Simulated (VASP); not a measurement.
# Ni3Se2: melt and quench, part 2 of 10

Aim: melt Ni3Se2, cool it fast and look at the structure left behind. The start is a cell from a database of measured crystal structures.

VASP 6.6.1, plane waves and PAW; the level of theory is named at each step.

Still holding for the runs below: The k-mesh is coarse for a metal.

So far. Step 2 (Relax the host): The run ended after 16 ionic steps, 0.081 eV below its first step, once forces and stress met EDIFFG = -0.02. The relaxed cell has a = 5.941, c = 7.106 Å (conventional setting).

The database entry behind the starting cell has ideal inner coordinates that were not refined, so it need not match the best structure at ambient conditions.

## 3. Relax the host again, on a new basis

Level of this step: PBEsol, spin-polarised from a ferromagnetic start; plane waves and PAW (Se, Ni) (VASP).

The volume changed by more than 5 %, so the plane waves of the start no longer fit; a second relaxation removes that error.

Contents of INCAR:

```
SYSTEM = Ni3Se2
PREC = Accurate
ENCUT = 360
EDIFF = 1E-06
NELM = 120
ISMEAR = 0
SIGMA = 0.1
LREAL = .FALSE.
ALGO = Normal
GGA = PS
NBANDS = 29
ISPIN = 2
MAGMOM = 0 0 1 1 1
LMAXMIX = 4
LORBIT = 11
LWAVE = .FALSE.
LCHARG = .FALSE.
KPAR = 4
IBRION = 2
NSW = 30
ISIF = 3
EDIFFG = -0.02
POTIM = 0.4
```

Contents of POSCAR:

```
Ni3Se2
1.0
    2.9703619827      1.7149392903      2.3686967144
   -2.9703619827      1.7149392903      2.3686967144
    0.0000000000     -3.4298785806      2.3686967144
Se Ni
2 3
Direct
    0.7609717417      0.7609717417      0.7609717417
    0.2390282583      0.2390282583      0.2390282583
    0.2527615506      0.7472384494      0.5000000000
    0.7472384494      0.5000000000      0.2527615506
    0.5000000000      0.2527615506      0.7472384494
```

Contents of KPOINTS:

```
Automatic mesh
0
Gamma
5 5 5
0 0 0
```

PAW data sets: Se and Ni (PBE family, release 64).

On the command line:

```console
mpirun -np 4 vasp_std
```

The program printed:

```text
[banner, memory and clock lines left out]
running    4 mpi-ranks, on    1 nodes
 distrk:  each k-point on    1 cores,    4 groups
 distr:  one band on    1 cores,    1 groups

 POSCAR found type information on POSCAR SeNi
 POSCAR found :  2 types and       5 ions
 [... a notice as in an earlier step ...]

 LDA part: xc-table for (Slater+PW92), standard interpolation
 POSCAR, INCAR and KPOINTS ok, starting setup
 FFT: planning ... GRIDC
 FFT: planning ... GRID_SOFT
 FFT: planning ... GRID
 WAVECAR not read
 entering main loop
       N       E                     dE             d eps       ncg     rms          rms(c)
DAV:   1     0.255549321613E+03    0.25555E+03   -0.14870E+04  2204   0.131E+03
DAV:   2    -0.939590631472E+01   -0.26495E+03   -0.25462E+03  2214   0.310E+02
DAV:   3    -0.292796158444E+02   -0.19884E+02   -0.19384E+02  2553   0.101E+02
DAV:   4    -0.297906221277E+02   -0.51101E+00   -0.50933E+00  2476   0.161E+01
DAV:   5    -0.298007811200E+02   -0.10159E-01   -0.10156E-01  2768   0.215E+00    0.191E+01
DAV:   6    -0.312860438108E+02   -0.14853E+01   -0.37378E+01  2455   0.923E+01    0.183E+01
DAV:   7    -0.276702057091E+02    0.36158E+01   -0.13561E+01  2436   0.639E+01    0.472E+00
DAV:   8    -0.276984275559E+02   -0.28222E-01   -0.92987E-01  2344   0.522E+00    0.208E+00
DAV:   9    -0.276725311796E+02    0.25896E-01   -0.68098E-02  2695   0.383E+00    0.559E-01
DAV:  10    -0.276711666060E+02    0.13646E-02   -0.11268E-02  3207   0.788E-01    0.260E-01
DAV:  11    -0.276711444497E+02    0.22156E-04   -0.18665E-03  2478   0.406E-01    0.664E-02
DAV:  12    -0.276711541733E+02   -0.97237E-05   -0.98940E-05  2882   0.123E-01    0.407E-02
DAV:  13    -0.276711492627E+02    0.49106E-05   -0.19842E-05  3027   0.632E-02    0.197E-02
DAV:  14    -0.276711494622E+02   -0.19943E-06   -0.80527E-06  2637   0.246E-02
   1 F= -.27671149E+02 E0= -.27662730E+02  d E =-.276711E+02  mag=     0.0010
 curvature:   0.00 expect dE= 0.000E+00 dE for cont linesearch  0.000E+00
 trial: gam= 0.00000 g(F)=  0.222E-05 g(S)=  0.198E-04 ort = 0.000E+00 (trialstep = 0.100E+01)
 search vector abs. value=  0.220E-04
 reached required accuracy - stopping structural energy minimisation
```

Wall time 10 s (4 MPI ranks of AMD EPYC 9R14 (Zen 4), shared host); peak memory 0.65 GiB; 38 s of CPU time.

From OUTCAR (step 3):

```text
  LATTYP: Found a trigonal (rhomboedric) cell.
 ALAT       =     4.1683079544
 COS(alpha) =    -0.0156151180

The static configuration has the point symmetry D_3 .

 Found     19 irreducible k-points:

   ENCUT  =  360.0 eV  26.46 Ry    5.14 a.u.   6.45  6.45  6.45*2*pi/ulx,y,z

   NELECT =      42.0000    total number of electrons

 E-fermi :   7.4935

 spin component 1
 k-point     1 :       0.0000    0.0000    0.0000
  band No.  band energies     occupation
    ...
     16       5.8582      1.00000
     17       6.3619      1.00000
     18       6.5422      1.00000
     19       6.5422      1.00000
     20       6.9035      1.00000
     21       8.6458      0.00000
     22       8.6458      0.00000
     23       9.3399      0.00000
     24       9.3554      0.00000
     25       9.7412      0.00000
    ...

 k-point     2 :       0.2000    0.0000   -0.0000
  band No.  band energies     occupation
    ...
     16       6.0174      1.00000
     17       6.3367      1.00000
     18       6.4075      1.00000
     19       6.5049      1.00000
     20       6.9647      1.00000
     21       7.8841      0.00000
     22       8.6608      0.00000
     23       8.8837      0.00000
     24       9.8195      0.00000
     25      10.3648      0.00000
    ...

 k-point     3 :       0.4000   -0.0000    0.0000
  band No.  band energies     occupation
    ...
     17       6.2485      1.00000
     18       6.3650      1.00000
     19       6.5598      1.00000
     20       6.6437      1.00000
     21       7.4353      0.79486
     22       8.2270      0.00000
     23       8.3794      0.00000
     24      10.6237      0.00000
     25      11.7388      0.00000
     26      12.7202      0.00000
    ...

 k-point     4 :       0.2000    0.2000   -0.0000
  band No.  band energies     occupation
    ...
     16       6.1225      1.00000
     17       6.2493      1.00000
     18       6.3550      1.00000
     19       6.4716      1.00000
     20       7.0342      1.00000
     21       7.8184      0.00000
     22       8.3858      0.00000
     23       8.5780      0.00000
     24      10.5305      0.00000
     25      10.7217      0.00000
    ...

  Total        0.0261619      0.0261619      0.0345043      0.0000000      0.0000000      0.0000000
  in kB        0.5789776      0.5789776      0.7635986      0.0000000      0.0000000      0.0000000
  external PRESSURE =       0.6405179 kB  Pullay stress =       0.0000000 kB

  energy-cutoff  :      360.00
  volume of cell :       72.40
      direct lattice vectors                 reciprocal lattice vectors
     2.970361983  1.714939290  2.368696714     0.168329652  0.097185170  0.140724362
    -2.970361983  1.714939290  2.368696714    -0.168329652  0.097185170  0.140724362
     0.000000000 -3.429878581  2.368696714     0.000000000 -0.194370340  0.140724362

 POSITION                                       TOTAL-FORCE (eV/Angst)
 -----------------------------------------------------------------------------------
      0.00000      0.00000      5.40753        -0.000000      0.000000      0.005354
      0.00000      0.00000      1.69856        -0.000000     -0.000000     -0.005354
     -1.46878      0.00000      3.55305        -0.000295      0.000000      0.000000
      0.73439      1.27200      3.55305         0.000148      0.000256     -0.000000
      0.73439     -1.27200      3.55305         0.000148     -0.000256     -0.000000
 -----------------------------------------------------------------------------------
    total drift:                               -0.000000      0.000000     -0.000000

  FREE ENERGIE OF THE ION-ELECTRON SYSTEM (eV)
  ---------------------------------------------------
  free  energy   TOTEN  =       -27.6711494622 eV

  energy  without entropy=      -27.6543099455  energy(sigma->0) =      -27.66272970

 total charge
# of ion       s       p       d       tot
------------------------------------------
    1        1.450   2.302   0.129   3.880
    2        1.450   2.302   0.129   3.880
    3        0.443   0.522   8.462   9.427
    4        0.443   0.522   8.462   9.427
    5        0.443   0.522   8.462   9.427
--------------------------------------------------
tot          4.227   6.171  25.644  36.043

 magnetization (x)
# of ion       s       p       d       tot
------------------------------------------
    1        0.000   0.000  -0.000   0.000
    2        0.000   0.000  -0.000   0.000
    3       -0.000  -0.000   0.000   0.000
    4       -0.000  -0.000   0.000   0.000
    5       -0.000  -0.000   0.000   0.000
--------------------------------------------------
tot          0.000   0.000   0.001   0.001

[... 4 parts as in an earlier step ...]

[... 11 further parts left out ...]
```

CONTCAR:

```
Ni3Se2
   1.00000000000000
     2.9703619827000001    1.7149392903000000    2.3686967144000000
    -2.9703619827000001    1.7149392903000000    2.3686967144000000
     0.0000000000000000   -3.4298785806000001    2.3686967144000000
  Se              Ni
     2     3
Direct
     0.7609717416999970    0.7609717416999970    0.7609717416999970
     0.2390282583000030    0.2390282583000030    0.2390282583000030
     0.2527615505999989    0.7472384494000011    0.5000000000000000
     0.7472384494000011    0.5000000000000000    0.2527615505999989
     0.5000000000000000    0.2527615505999989    0.7472384494000011
```

Little changed from the start: no atom moved by 0.005 Å and no cell edge by 0.1 %.

Numbers from this step:

- electronic cycles: 14
- free energy (TOTEN): -27.67 eV
- energy at zero smearing: -27.66 eV
- Fermi energy: 7.494 eV
- moment of the cell, from the last line of the log: 0 μB

The start already met the threshold, so nothing moved.

(Continued in part 3 of 10.)

[Lines on the potential files, build, host, timing and source positions are cut from VASP's logs without a mark.]

[Logs are printed without paths, hosts, clocks, repeated set-up lines and the standing remarks that a program may print on its own settings, such as how far it seeks lower states.]

[Hosts, paths, dates, database ids (printed as entryN), source tags and the programs' standing remarks are cut or masked in the printed files.]

[Runs that stopped without an error message from VASP are left out.]
